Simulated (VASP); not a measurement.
# MgO (P-6m2) in VASP: a series of runs

The runs below take MgO through single point, with LDA.

All numbers are computed with VASP 6.6.1; they aren't measurements. Logs are shortened: lines on timing, memory, paths and dates and some standing lists are left out, and cuts for length are marked.

**1. The cell of the first run**

Symmetry: P-6m2, No. 187, hexagonal system. Conventional cell: a = 3.026 Å, b = 3.026 Å, c = 2.720 Å, α = 90.00°, β = 90.00°, γ = 120.00°. Within 2.9 Å of Mg (site symmetry -6m2) lie 6 O at 2.21 Å and 2 Mg at 2.72 Å. Within 2.9 Å of O (site symmetry -6m2) lie 6 Mg at 2.21 Å and 2 O at 2.72 Å.

**2. Single point, LDA (strain +0.030 along x and y, +0.015 along z)**

INCAR

```
SYSTEM = MgO
PREC = Accurate
ENCUT = 520
EDIFF = 1E-6
ISMEAR = 0
SIGMA = 0.05
LREAL = .FALSE.
LASPH = .TRUE.
NELM = 100
ALGO = Normal
ISIF = 2
LWAVE = .FALSE.
LCHARG = .FALSE.
GGA = CA
NBANDS = 11
```

KPOINTS

```
regular mesh
0
G
  9 9 8
  0 0 0
```

POSCAR

```
MgO
1.0
    3.0261615305      0.0000000000      0.0000000000
   -1.5130807653      2.6207327614      0.0000000000
    0.0000000000      0.0000000000      2.7198752000
Mg O
1 1
Direct
    0.0000000000      0.0000000000      0.0000000000
    0.3333333333      0.6666666667      0.5000000000
```

Potentials or basis: VASP PAW LDA potentials, release 64 (Mg, O).

Command:

```sh
$ cat potpaw_LDA.64/Mg/POTCAR potpaw_LDA.64/O/POTCAR > POTCAR
$ mpirun -np 1 vasp_std > vasp.out
```

OUTCAR:

```text
SYSTEM = MgO
   PREC = Accurate
   ENCUT = 520
   EDIFF = 1E-6
   ISMEAR = 0
   LREAL = .FALSE.
   LASPH = .TRUE.
   NELM = 100
   ISIF = 2
   GGA = CA

 ion  position               nearest neighbor table
   1  0.000  0.000  0.000-   2 2.21   2 2.21   2 2.21   2 2.21   2 2.21   2 2.21
   2  0.333  0.667  0.500-   1 2.21   1 2.21   1 2.21   1 2.21   1 2.21   1 2.21

  LATTYP: Found a hexagonal cell.
 ALAT       =     3.0261615305
 C/A-ratio  =     0.8987871839

  Lattice vectors:

 A1 = (   3.0261615305,   0.0000000000,   0.0000000000)
 A2 = (  -1.5130807653,   2.6207327614,   0.0000000000)
 A3 = (   0.0000000000,   0.0000000000,   2.7198752000)

Analysis of symmetry for initial positions (statically):
=====================================================================
 Subroutine PRICEL returns:
 Original cell was already a primitive cell.

 Routine SETGRP: Setting up the symmetry group for a
 hexagonal supercell.

 Subroutine GETGRP returns: Found 12 space group operations
 (whereof 12 operations were pure point group operations)
 out of a pool of 24 trial point group operations.

The static configuration has the point symmetry D_3h.

Analysis of symmetry for dynamics (positions and initial velocities):
=====================================================================
 Subroutine PRICEL returns:
 Original cell was already a primitive cell.

 Routine SETGRP: Setting up the symmetry group for a
 hexagonal supercell.

 Subroutine GETGRP returns: Found 12 space group operations
 (whereof 12 operations were pure point group operations)
 out of a pool of 24 trial point group operations.

The dynamic configuration has the point symmetry D_3h.

 Subroutine INISYM returns: Found 12 space group operations
 (whereof 12 operations are pure point group operations),
 and found     1 'primitive' translations

----------------------------------------------------------------------------------------

                                     Primitive cell

  volume of cell :      21.5707

  direct lattice vectors                    reciprocal lattice vectors
     3.026161531  0.000000000  0.000000000     0.330451627  0.190786336  0.000000000
    -1.513080765  2.620732761  0.000000000     0.000000000  0.381572671  0.000000000
     0.000000000  0.000000000  2.719875200     0.000000000  0.000000000  0.367663928

  length of vectors
     3.026161531  3.026161531  2.719875200     0.381572671  0.381572671  0.367663928

  position of ions in fractional coordinates (direct lattice)
     0.000000000  0.000000000  0.000000000
     0.333333333  0.666666667  0.500000000

  ion indices of the primitive-cell ions
   primitive index   ion index
                 1           1
                 2           2

----------------------------------------------------------------------------------------

 KPOINTS: regular mesh

Automatic generation of k-mesh.
 Grid dimensions read from file:
 generate k-points for:    9    9    8

 Generating k-lattice:

  Cartesian coordinates                     Fractional coordinates (reciprocal lattice)
     0.036716847  0.021198482  0.000000000     0.111111111  0.000000000  0.000000000
     0.000000000  0.042396963  0.000000000     0.000000000  0.111111111  0.000000000
     0.000000000  0.000000000  0.045957991     0.000000000  0.000000000  0.125000000

  Length of vectors
     0.042396963  0.042396963  0.045957991

  Shift w.r.t. Gamma in fractional coordinates (k-lattice)
     0.000000000  0.000000000  0.000000000

 Subroutine IBZKPT returns following result:
 ===========================================

 Found     60 irreducible k-points:

 Following reciprocal coordinates:
            Coordinates               Weight
  0.000000  0.000000  0.000000      1.000000
  0.111111  0.000000  0.000000      6.000000
  0.222222  0.000000  0.000000      6.000000
  0.333333 -0.000000  0.000000      6.000000
  0.444444  0.000000  0.000000      6.000000
  0.111111  0.111111  0.000000      6.000000
[... 16 lines left out ...]
  0.333333  0.222222  0.125000     24.000000
  0.333333  0.333333  0.125000      4.000000
 [... further k-points ...]
   k-points           NKPTS =     60   k-points in BZ     NKDIM =     60   number of bands    NBANDS=     11
   number of dos      NEDOS =    301   number of ions     NIONS =      2
   total plane-waves  NPLWV =  11520
   dimension x,y,z NGX =    24 NGY =   24 NGZ =   20
   dimension x,y,z NGXF=    48 NGYF=   48 NGZF=   40
   ions per type =               1   1
   NGX,Y,Z   is equivalent  to a cutoff of  13.18, 13.18, 12.22 a.u.
   NGXF,Y,Z  is equivalent  to a cutoff of  26.37, 26.37, 24.45 a.u.
 SYSTEM =  MgO
   PREC   = accura    normal or accurate (medium, high low for compatibility)
   ISTART =      0    job   : 0-new  1-cont  2-samecut
   ICHARG =      2    charge: 1-file 2-atom 10-const
   ISPIN  =      1    spin polarized calculation?
   LNONCOLLINEAR =      F non collinear calculations
   LSORBIT =      F    spin-orbit coupling
   LASPH  =      T    aspherical Exc in radial PAW
   ENCUT  =  520.0 eV  38.22 Ry    6.18 a.u.   5.63  5.63  5.06*2*pi/ulx,y,z
   NELM   =    100;   NELMIN=  2; NELMDL= -5     # of ELM steps
   EDIFF  = 0.1E-05   stopping-criterion for ELM
   LREAL  =      F    real-space projection
   EDIFFG = 0.1E-04   stopping-criterion for IOM
   NSW    =      0    number of steps for IOM
   IBRION =     -1    ionic relax: 0-MD 1-quasi-New 2-CG
   NFREE  =      0    steps in history (QN), initial steepest desc. (CG)
   ISIF   =      2    stress and relaxation
   ISYM   =      2    0-nonsym 1-usesym 2-fastsym
   POTIM  = 0.5000    time-step for ionic-motion
   TEBEG  =    0.0;   TEEND  =   0.0 temperature during run
   PSTRESS=    0.0 pullay stress
   NELECT =       8.0000    total number of electrons
   NUPDOWN=      -1.0000    fix difference up-down
   EMIN   =  10.00;   EMAX   =-10.00  energy-range for DOS
   EFERMI =   0.00;   METHOD = LEGACY
   ISMEAR =     0;   SIGMA  =   0.05  broadening in eV -4-tet -1-fermi 0-gaus
   EFERMI_NEDOS =   21; number of points for ismear=-14 and -15
   IALGO  =     38    algorithm
   IMIX   =      4    mixing-type and parameters
     AMIX     =   0.40;   BMIX     =  1.00
     AMIX_MAG =   1.60;   BMIX_MAG =  1.00
  volume/ion in A,a.u.               =      10.79        72.78
  Fermi-wavevector in a.u.,A,eV,Ry     =   1.176206  2.222708 18.823138  1.383462
  Thomas-Fermi vector in A             =   2.312574
   LORBIT       =      0    0 simple, 1 ext, 2 COOP (PROOUT), +10 PAW based schemes
   GGA     = CA    functional components
   LHFCALC =     F    Hartree Fock is set to
   AEXX    =    0.0000 exact exchange contribution
   IVDW    =     0    specifies the selected vdW correction
   LEPSILON=     F    determine dielectric tensor
   LRPA    =     F    only Hartree local field effects (RPA)
 non-spin polarized calculation
 Gauss-broadening in eV      SIGMA  =   0.05
  energy-cutoff  :      520.00
  volume of cell :       21.57
 maximum number of plane-waves:       594
 NGX is ok and might be reduce to    24
   NGX = 11   NGY = 11   NGZ = 11

 number of electron       8.0000001 magnetization

 Free energy of the ion-electron system (eV)
  ---------------------------------------------------
  ext. energy  EPLUGINS =         0.00000000
  ---------------------------------------------------
  free energy    TOTEN  =       -12.53404367 eV

  energy without entropy =      -12.53404367  energy(sigma->0) =      -12.53404367

 E-fermi :   2.8611     XC(G=0): -10.8868

 val. band max:        2.5431250906   @ k =   0.3333   0.3333   0.0000
 cond. band min:       4.8851747191   @ k =   0.0000   0.0000   0.0000
 fundamental gap:      2.3420496285
 Fermi energy:         2.8610547789

 k-point     1 :       0.0000    0.0000    0.0000
  band No.  band energies     occupation
      1     -14.3504      2.00000
      2       1.8214      2.00000
      3       1.8214      2.00000
      4       2.1785      2.00000
      5       4.8852      0.00000
      6      13.9130      0.00000
      7      16.9363      0.00000
      8      16.9363      0.00000
      9      21.1723      0.00000
     10      22.1686      0.00000
     11      23.5452      0.00000

 k-point     2 :       0.1111    0.0000    0.0000
  band No.  band energies     occupation
      1     -14.2550      2.00000
      2       1.0446      2.00000
      3       1.7358      2.00000
      4       2.2142      2.00000
      5       5.6494      0.00000
      6      13.7537      0.00000
      7      16.0895      0.00000
      8      17.2107      0.00000
      9      22.0068      0.00000
     10      22.1462      0.00000
     11      23.7607      0.00000

 k-point     3 :       0.2222    0.0000    0.0000
  band No.  band energies     occupation
      1     -14.0009      2.00000
      2      -0.2880      2.00000
      3       1.5286      2.00000
      4       2.3068      2.00000
      5       6.9473      0.00000
      6      12.8563      0.00000
      7      15.7170      0.00000
      8      17.8577      0.00000
      9      21.5713      0.00000
     10      22.0338      0.00000
     11      24.5367      0.00000

 k-point     4 :       0.3333   -0.0000    0.0000
  band No.  band energies     occupation
      1     -13.6876      2.00000
      2      -1.4417      2.00000
      3       1.3075      2.00000
      4       2.4158      2.00000
      5       8.0032      0.00000
      6      12.0391      0.00000
      7      15.5613      0.00000
      8      18.4804      0.00000
      9      21.0322      0.00000
     10      22.2664      0.00000
     11      26.1466      0.00000
[... 239 lines left out ...]
 k-point    22 :       0.2222    0.2222    0.1250
  band No.  band energies     occupation
      1     -13.4446      2.00000
      2      -1.2876      2.00000
      3       0.5349      2.00000
      4       1.7966      2.00000
      5       9.2237      0.00000
      6      12.0911      0.00000
      7      15.4818      0.00000
      8      17.5308      0.00000
      9      20.4753      0.00000
     10      21.7134      0.00000
     11      25.5704      0.00000

 k-point    23 :       0.3333    0.2222    0.1250
  band No.  band energies     occupation
      1     -13.2803      2.00000
      2      -1.4844      2.00000
      3      -0.0096      2.00000
      4       1.8980      2.00000
      5       9.8435      0.00000
      6      12.1563      0.00000
      7      14.6612      0.00000
      8      18.2709      0.00000
      9      19.6201      0.00000
     10      22.5773      0.00000
     11      25.5486      0.00000

 k-point    24 :       0.3333    0.3333    0.1250
  band No.  band energies     occupation
      1     -13.2238      2.00000
      2      -0.9631      2.00000
      3      -0.8683      2.00000
      4       1.9337      2.00000
      5      10.2076      0.00000
      6      12.6021      0.00000
      7      13.9217      0.00000
      8      18.6186      0.00000
      9      19.4893      0.00000
     10      22.6827      0.00000
     11      25.2964      0.00000

 [... further k-points ...]
[... 5 lines left out ...]
  --------------------------------------------------------------------------------------
  -------------------------------------------------------------------------------------
  Total       -2.5861326     -2.5861326     -2.1337853      0.0000000      0.0000000      0.0000000
  in kB     -192.0868112   -192.0868112   -158.4883961      0.0000000      0.0000000      0.0000000
  external PRESSURE =    -180.8873395 kB  Pullay stress =       0.0000000 kB

 VOLUME and BASIS-vectors are now :
 -----------------------------------------------------------------------------
  energy-cutoff  :      520.00
  volume of cell :       21.57
      direct lattice vectors                 reciprocal lattice vectors
     3.026161531  0.000000000  0.000000000     0.330451627  0.190786336  0.000000000
    -1.513080765  2.620732761  0.000000000     0.000000000  0.381572671  0.000000000
     0.000000000  0.000000000  2.719875200     0.000000000  0.000000000  0.367663928

 POSITION                                       TOTAL-FORCE (eV/Angst)
 -----------------------------------------------------------------------------------
      0.00000      0.00000      0.00000         0.000000      0.000000      0.000000
     -0.00000      1.74716      1.35994        -0.000000     -0.000000      0.000000
 -----------------------------------------------------------------------------------
    total drift:                                0.000000     -0.000000     -0.000000

  FREE ENERGIE OF THE ION-ELECTRON SYSTEM (eV)
  ---------------------------------------------------
  free  energy   TOTEN  =       -12.5340436705 eV

  energy  without entropy=      -12.5340436705  energy(sigma->0) =      -12.53404367
```

Run time: 28 s. Hardware: 1 thread of AMD EPYC 7R13, shared host; peak memory 0.1 GiB.

Results:

```yaml
Free_energy: -12.5340 eV
Pressure: -18.1 GPa
Band_gap_on_the_k_mesh: 2.34 eV, indirect (least direct gap 2.71 eV)
```

Levels at points of the mesh, in eV from the valence-band top:
| k point | band 1 | band 2 | band 3 | band 4 | band 5 | band 6 | band 7 | band 8 | band 9 |
| --- | --- | --- | --- | --- | --- | --- | --- | --- | --- |
| (0.00, 0.00, 0.00) | -16.89 | -0.72 | -0.72 | -0.36 | 2.34 | 11.37 | 14.39 | 14.39 | 18.63 |
| (0.00, 0.00, 0.50) | -15.88 | -5.13 | -0.22 | -0.22 | 7.36 | 8.28 | 16.64 | 16.64 | 17.46 |

Caveat: the cell differs from its parent crystal (strain +0.030 along x and y, +0.015 along z). A k mesh can miss the band edges.

[end of part 1 of 2]
